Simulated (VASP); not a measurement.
Crystal: Ca.

```
CELL_PARAMETERS angstrom
5.59000 0.00000 0.00000
0.00000 5.59000 0.00000
0.00000 0.00000 5.59000
ATOMIC_POSITIONS crystal
Ca 0.00000 0.00000 0.00000
Ca 0.00000 0.50000 0.50000
Ca 0.50000 0.00000 0.50000
Ca 0.50000 0.50000 0.00000
```

```yaml
Program: VASP 6.6.1
Task: relaxation of volume and atoms at fixed shape
Functional: PBEsol
Potentials_or_basis: VASP PAW PBE potentials, release 64 (Ca_sv)
Cutoff: 600 eV
k_mesh: 4 × 4 × 4
Occupations: methfessel-paxton, width 0.05 eV
Spin: no spin polarisation
```

At the start: pressure -1.1 GPa; volume 43.67 Å³/atom.

Where does the relaxation end?

Over 3 steps the energy falls by 9.2 meV/atom and the volume is 41.08 Å³/atom (-5.9 %); space group Fm-3m (No. 225, to 0.05 Å).

The path:
```tsv
step	energy change (eV)	largest force (eV/Å)	pressure (GPa)	volume (Å³)
1	0.0000	0.0000	-1.07	174.68
2	-0.0333	0.0000	-0.36	167.38
3	-0.0369	0.0000	-0.02	164.32
```

Final structure:
```
Ca
1.0
     5.47728    0.00000    0.00000
     0.00000    5.47728    0.00000
     0.00000    0.00000    5.47728
Ca
4
Direct
  0.00000 0.00000 0.00000
  0.00000 0.50000 0.50000
  0.50000 0.00000 0.50000
  0.50000 0.50000 0.00000
```

Caveat: the PAW data sets were made with another functional, which shifts forces and pressure a little.

The PBEsol cell relaxation behind this (4 atoms in its input) took 9.8 min of wall time on one MPI rank of AMD EPYC 7571. Command: `mpirun -np 1 vasp_std > vasp.out`. The host was shared with other jobs, which can slow a run.

Follow-up:

There is a warning in the output of the VASP run above:

```
Your highest band is occupied at some k-points! Unless you are
performing a calculation for an insulator or semiconductor, without
unoccupied bands, you have included TOO FEW BANDS!! Please increase
the parameter NBANDS in file INCAR to ensure that the highest band
is unoccupied at all k-points. It is always recommended to include
a few unoccupied bands to accelerate the convergence of
molecular-dynamics runs (even for insulators or semiconductors),
since the presence of unoccupied bands improves wavefunction
prediction and helps to suppress 'band-crossings'.
```

With 24 bands the highest one wasn't always empty. A run without an empty band can't tell whether further states should be occupied, and if they should, its results are off.

So the calculation was run again with this line in the INCAR, all else as before:

```
NBANDS = 34
```

The warning no longer appears.

|  | first run | second run |
| --- | --- | --- |
| relaxed volume per atom (Å³) | 41.08 | 41.09 |
| relaxed length of the first cell vector (Å) | 5.477 | 5.478 |

Here the values hardly move, which could only be known by checking.

Both runs used VASP 6.6.1, the later one in a build with local bug fixes. The second took 177 s on one core of an Intel Xeon Platinum 8259CL, on a shared host.
